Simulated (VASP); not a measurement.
# CdTe (F-43m) in VASP: notebook

The runs below take CdTe through G0W0 quasiparticle levels, with LDA.

All numbers are computed with VASP 6.6.1; they aren't measurements. Logs are shortened: lines on timing, memory, paths and dates and some standing lists are left out, and cuts for length are marked.

### Step 1. The cell of the first run

It takes space group F-43m (No. 216, cubic). The conventional cell has a = 6.560 Å, b = 6.560 Å, c = 6.560 Å, α = 90.00°, β = 90.00°, γ = 90.00°. Cd (site symmetry -43m) has 4 Te at 2.84 Å within 3.7 Å. Te (site symmetry -43m) has 4 Cd at 2.84 Å within 3.7 Å.

### Step 2. G0W0 quasiparticle levels, LDA

POSCAR reads:

```
CdTe
1.0
    0.0000000000      3.2799551172      3.2799551172
    3.2799551172      0.0000000000      3.2799551172
    3.2799551172      3.2799551172      0.0000000000
Cd Te
1 1
Direct
    0.0000000000      0.0000000000      0.0000000000
    0.2500000000      0.2500000000      0.2500000000
```

INCAR.step1 reads:

```
PREC = Accurate
ENCUT = 500
EDIFF = 1E-8
ISMEAR = 0
SIGMA = 0.01
LREAL = F
LASPH = T
NELM = 80
ALGO = Normal
LWAVE = T
LCHARG = F
```

INCAR.step2 reads:

```
PREC = Accurate
ENCUT = 500
EDIFF = 1E-8
ISMEAR = 0
SIGMA = 0.01
LREAL = F
LASPH = T
NELM = 1
ALGO = Exact
LWAVE = T
LCHARG = F
NBANDS = 69
LOPTICS = T
ISTART = 1
```

INCAR.step3 reads:

```
PREC = Accurate
ENCUT = 500
EDIFF = 1E-8
ISMEAR = 0
SIGMA = 0.01
LREAL = F
LASPH = T
ALGO = EVGW0
LWAVE = F
LCHARG = F
NELMGW = 1
NBANDS = 69
ENCUTGW = 80.0
NOMEGA = 48
PRECFOCK = Fast
ISTART = 1
NBANDSGW = 17
```

KPOINTS reads:

```
regular mesh
0
Gamma
  2 2 2
```

Potentials or basis: VASP PAW LDA potentials, release 64 (Cd_GW, Te_GW).

Launch:

```console
$ cat potpaw_LDA.64/Cd_GW/POTCAR potpaw_LDA.64/Te_GW/POTCAR > POTCAR
$ cp INCAR.step1 INCAR
$ mpirun -np 1 vasp_std > vasp.out
$ cp INCAR.step2 INCAR
$ mpirun -np 1 vasp_std > vasp.out
$ cp INCAR.step3 INCAR
$ mpirun -np 1 vasp_std > vasp.out
```

OUTCAR:

```text
PREC = Accurate
   ENCUT = 500
   EDIFF = 1E-8
   ISMEAR = 0
   LREAL = F
   LASPH = T
   NELMGW = 1
   ENCUTGW = 80.0
   PRECFOCK = Fast
   ISTART = 1

 ion  position               nearest neighbor table
   1  0.000  0.000  0.000-   2 2.84   2 2.84   2 2.84   2 2.84
   2  0.250  0.250  0.250-   1 2.84   1 2.84   1 2.84   1 2.84

  LATTYP: Found a face centered cubic cell.
 ALAT       =     6.5599102344

  Lattice vectors:

 A1 = (   0.0000000000,   3.2799551172,   3.2799551172)
 A2 = (   3.2799551172,   0.0000000000,   3.2799551172)
 A3 = (   3.2799551172,   3.2799551172,   0.0000000000)

Analysis of symmetry for initial positions (statically):
=====================================================================
 Subroutine PRICEL returns:
 Original cell was already a primitive cell.

 Routine SETGRP: Setting up the symmetry group for a
 face centered cubic supercell.

 Subroutine GETGRP returns: Found 24 space group operations
 (whereof 24 operations were pure point group operations)
 out of a pool of 48 trial point group operations.

The static configuration has the point symmetry T_d .

Analysis of symmetry for dynamics (positions and initial velocities):
=====================================================================
 Subroutine PRICEL returns:
 Original cell was already a primitive cell.

 Routine SETGRP: Setting up the symmetry group for a
 face centered cubic supercell.

 Subroutine GETGRP returns: Found 24 space group operations
 (whereof 24 operations were pure point group operations)
 out of a pool of 48 trial point group operations.

The dynamic configuration has the point symmetry T_d .

 Subroutine INISYM returns: Found 24 space group operations
 (whereof 24 operations are pure point group operations),
 and found     1 'primitive' translations

----------------------------------------------------------------------------------------

                                     Primitive cell

  volume of cell :      70.5722

  direct lattice vectors                    reciprocal lattice vectors
     0.000000000  3.279955117  3.279955117    -0.152441110  0.152441110  0.152441110
     3.279955117  0.000000000  3.279955117     0.152441110 -0.152441110  0.152441110
     3.279955117  3.279955117  0.000000000     0.152441110  0.152441110 -0.152441110

  length of vectors
     4.638557011  4.638557011  4.638557011     0.264035748  0.264035748  0.264035748

  position of ions in fractional coordinates (direct lattice)
     0.000000000  0.000000000  0.000000000
     0.250000000  0.250000000  0.250000000

  ion indices of the primitive-cell ions
   primitive index   ion index
                 1           1
                 2           2

----------------------------------------------------------------------------------------

 KPOINTS: regular mesh

Automatic generation of k-mesh.
 Grid dimensions read from file:
 generate k-points for:    2    2    2

 Generating k-lattice:

  Cartesian coordinates                     Fractional coordinates (reciprocal lattice)
    -0.076220555  0.076220555  0.076220555     0.500000000  0.000000000  0.000000000
     0.076220555 -0.076220555  0.076220555     0.000000000  0.500000000  0.000000000
     0.076220555  0.076220555 -0.076220555     0.000000000  0.000000000  0.500000000

  Length of vectors
     0.132017874  0.132017874  0.132017874

  Shift w.r.t. Gamma in fractional coordinates (k-lattice)
     0.000000000  0.000000000  0.000000000

 Subroutine IBZKPT returns following result:
 ===========================================

 Found      3 irreducible k-points:

 Following reciprocal coordinates:
            Coordinates               Weight
  0.000000  0.000000  0.000000      1.000000
  0.500000  0.000000  0.000000      4.000000
  0.500000  0.500000  0.000000      3.000000
   k-points           NKPTS =      3   k-points in BZ     NKDIM =      8   number of bands    NBANDS=     69
   number of dos      NEDOS =    301   number of ions     NIONS =      2
   total plane-waves  NPLWV =  46656
   dimension x,y,z NGX =    36 NGY =   36 NGZ =   36
   dimension x,y,z NGXF=    72 NGYF=   72 NGZF=   72
   ions per type =               1   1
   NGX,Y,Z   is equivalent  to a cutoff of  12.90, 12.90, 12.90 a.u.
   NGXF,Y,Z  is equivalent  to a cutoff of  25.80, 25.80, 25.80 a.u.
 SYSTEM =  unknown system
   PREC   = accura    normal or accurate (medium, high low for compatibility)
   ISTART =      1    job   : 0-new  1-cont  2-samecut
   ICHARG =      0    charge: 1-file 2-atom 10-const
   ISPIN  =      1    spin polarized calculation?
   LNONCOLLINEAR =      F non collinear calculations
   LSORBIT =      F    spin-orbit coupling
   LASPH  =      T    aspherical Exc in radial PAW
   ENCUT  =  500.0 eV  36.75 Ry    6.06 a.u.   8.46  8.46  8.46*2*pi/ulx,y,z
   NELM   =     60;   NELMIN=  2; NELMDL=  0     # of ELM steps
   EDIFF  = 0.1E-07   stopping-criterion for ELM
   LREAL  =      F    real-space projection
   EDIFFG = 0.1E-06   stopping-criterion for IOM
   NSW    =      0    number of steps for IOM
   IBRION =     -1    ionic relax: 0-MD 1-quasi-New 2-CG
   NFREE  =      0    steps in history (QN), initial steepest desc. (CG)
   ISIF   =      0    stress and relaxation
   ISYM   =      3    0-nonsym 1-usesym 2-fastsym
   POTIM  = 0.5000    time-step for ionic-motion
   TEBEG  =    0.0;   TEEND  =   0.0 temperature during run
   PSTRESS=    0.0 pullay stress
   NELECT =      18.0000    total number of electrons
   NUPDOWN=      -1.0000    fix difference up-down
   EMIN   =  10.00;   EMAX   =-10.00  energy-range for DOS
   EFERMI =   0.00;   METHOD = LEGACY
   ISMEAR =     0;   SIGMA  =   0.01  broadening in eV -4-tet -1-fermi 0-gaus
   EFERMI_NEDOS =   21; number of points for ismear=-14 and -15
   IALGO  =     38    algorithm
   IMIX   =      4    mixing-type and parameters
     AMIX     =   0.40;   BMIX     =  1.00
     AMIX_MAG =   1.60;   BMIX_MAG =  1.00
  volume/ion in A,a.u.               =      35.29       238.12
  Fermi-wavevector in a.u.,A,eV,Ry     =   1.038216  1.961944 14.665621  1.077893
  Thomas-Fermi vector in A             =   2.172690
   LORBIT       =      0    0 simple, 1 ext, 2 COOP (PROOUT), +10 PAW based schemes
   GGA     = CA    functional components
   LHFCALC =     T    Hartree Fock is set to
   PRECFOCK=fast      Normal, Fast or Accurate (Low or Medium for compatibility)
   ENCUT4O =  -1.0   cutoff for four orbital integrals eV
   NKREDX  =     1    reduce k-point grid by
   NKREDY  =     1    reduce k-point grid by
   NKREDZ  =     1    reduce k-point grid by
   AEXX    =    1.0000 exact exchange contribution
   HFSCREEN=    0.0000 screening length (either q_TF or 0.3 A-1)
   HFSCREENC=   0.0000 screening length for correlation (either q_TF or 0.3 A-1)
   ENCUTFOCK=  -1.0 apply spherical cutoff to Coloumb kernel
   IVDW    =     0    specifies the selected vdW correction
   LEPSILON=     F    determine dielectric tensor
   LRPA    =     F    only Hartree local field effects (RPA)
   LRPAFORCE           =     F    calculate RPA forces
   ENCUTGW             =  80.0    cutoff for response function in eV
   ENCUTGWSOFT         =  64.0    soft cutoff for Coulomb kernel in GW response function in eV
   ENCUTLF             =  -1.0    cutoff for local field effects
   NELMGW              =     1    number of iterations in solving QP/BSE equation
   NELMHF              =     1    number of iterations in the inner HF iteration
   NKREDLFX            =     1    NKREDLFY  =   1   NKREDLFZ  =   1
 non-spin polarized calculation
 Gauss-broadening in eV      SIGMA  =   0.01
  energy-cutoff  :      500.00
  volume of cell :       70.57
 maximum number of plane-waves:      1807
 NGX is ok and might be reduce to    36
  NGX = 18; NGY = 18; NGZ = 18
   NGX = 17   NGY = 17   NGZ = 17
 maximum number of plane-waves:       120
 NGX is ok and might be reduce to    14

 QP shifts <psi_nk| G(iteration)W_0 |psi_nk>: iteration 1
 for sc-GW calculations column KS-energies equals QP-energies in previous step
 and V_xc(KS)=  KS-energies - (<T + V_ion + V_H > + <T+V_H+V_ion>^1  + <V_x>^1)

 k-point   1 :       0.0000    0.0000    0.0000
  band No.  KS-energies  QP-energies   sigma(KS)   V_xc(KS)     V^pw_x(r,r')   Z            occupation Imag(sigma)

      1      -7.9594      -7.8255     -10.9861     -11.1816     -17.1201       0.6846       2.0000       1.0829
      2      -5.4992      -6.6776     -16.9735     -15.3215     -23.0540       0.7133       2.0000       0.6010
      3      -5.4992      -6.6776     -16.9735     -15.3215     -23.0540       0.7133       2.0000       0.6010
      4      -5.4992      -6.6776     -16.9735     -15.3215     -23.0540       0.7133       2.0000       0.6010
      5      -5.2865      -6.4832     -17.1891     -15.5145     -23.2051       0.7146       2.0000       0.5483
      6      -5.2865      -6.4832     -17.1891     -15.5145     -23.2051       0.7146       2.0000       0.5483
[... 9 lines left out ...]
     16      12.2712      12.7234      -8.3990      -8.9666      -3.7916       0.7967       0.0000      -0.2703
     17      12.6873      12.9095      -6.6814      -6.9563      -1.7618       0.8082       0.0000      -0.3754

 k-point   2 :       0.5000    0.0000    0.0000
  band No.  KS-energies  QP-energies   sigma(KS)   V_xc(KS)     V^pw_x(r,r')   Z            occupation Imag(sigma)

      1      -7.5952      -7.6527     -12.0742     -11.9889     -18.1156       0.6748       2.0000       0.9178
      2      -5.4462      -6.6324     -17.0389     -15.3803     -23.1078       0.7152       2.0000       0.5937
      3      -5.4462      -6.6324     -17.0389     -15.3803     -23.1078       0.7152       2.0000       0.5937
      4      -5.2775      -6.4811     -17.2116     -15.5384     -23.2378       0.7194       2.0000       0.5510
      5      -5.2775      -6.4811     -17.2116     -15.5384     -23.2378       0.7194       2.0000       0.5510
      6      -4.9109      -5.9708     -16.5648     -15.1295     -22.4138       0.7385       2.0000       0.6043
[... 9 lines left out ...]
     16      13.0206      13.5226      -8.1005      -8.7336      -3.1242       0.7930       0.0000      -0.3563
     17      13.8651      14.5950      -8.3048      -9.2402      -3.1866       0.7804       0.0000      -0.3918

 k-point   3 :       0.5000    0.5000    0.0000
  band No.  KS-energies  QP-energies   sigma(KS)   V_xc(KS)     V^pw_x(r,r')   Z            occupation Imag(sigma)

      1      -7.4884      -7.6190     -12.4763     -12.2839     -18.5023       0.6789       2.0000       0.8848
      2      -5.3717      -6.5497     -16.9492     -15.3040     -22.9337       0.7160       2.0000       0.5452
      3      -5.3600      -6.5633     -17.2059     -15.5276     -23.2826       0.7170       2.0000       0.5963
      4      -5.3600      -6.5633     -17.2059     -15.5276     -23.2826       0.7170       2.0000       0.5963
      5      -5.2593      -6.4611     -17.2263     -15.5563     -23.2508       0.7197       2.0000       0.5470
      6      -4.7620      -5.7416     -16.2158     -14.9036     -21.9742       0.7465       2.0000       0.6117
[... 9 lines left out ...]
     16      14.4025      14.9048      -8.3522      -8.9896      -3.5321       0.7879       0.0000      -0.3275
     17      14.4025      14.9048      -8.3522      -8.9896      -3.5321       0.7879       0.0000      -0.3275
```

Run time: 34 s. Hardware: 1 thread of Intel Xeon Platinum 8559C (Emerald Rapids), shared host; peak memory 0.6 GiB.

What came out:

```yaml
Band_gap_on_the_k_mesh_mean-field_level: 0.25 eV, direct
Quasiparticle_gap: 1.10 eV
Least_direct_quasiparticle_gap: 1.10 eV
```

Caveat: the k points lie up to 0.83 Å⁻¹ apart; screening cutoff and mesh are small and nothing is extrapolated, so the quasiparticle values aren't converged; spin-orbit coupling is left out, which moves the levels of the heavy elements.

[end of part 1 of 2]

Checking the settings:

There is a warning in the output of the VASP run above:

```
Automatic setting of frequency mesh for GW failed. Frequency mesh
properly not suitable for determining QP energies. Consider
increasing number of kpoints.
```

The frequency grid, with NOMEGA = 48 and OMEGAMAX left to VASP, is too coarse for a Kohn–Sham gap of 0.25 eV. The warning speaks of k-points, but it appears when OMEGAMAX/NOMEGA is more than about half the Kohn–Sham gap, and a denser frequency grid ends it on the same k mesh.

The run was repeated with these lines in the INCAR, all else as before:

```
NOMEGA = 272
OMEGAMAX = 30
```

The warning no longer appears. A third run, with NOMEGA = 416, tests whether that is enough.

|  | first run | second run | third run |
| --- | --- | --- | --- |
| quasiparticle gap (eV) | 1.10 | 1.11 | 1.02 |

The gap is not yet settled: the two finer grids differ by 0.09 eV. VASP's default broadening (CSHIFT) shrinks with the grid's spacing, so finer grids also sharpen the poles, and the three values, 1.02 to 1.11 eV, show the uncertainty from this source. The k mesh, the bands and the response cutoff are unchanged, so this says nothing about their convergence.

All runs used VASP 6.6.1, the later ones in a build with local bug fixes that don't change this comparison. The second took 53 s on one core of an Intel Xeon 6975P-C, on a shared host.
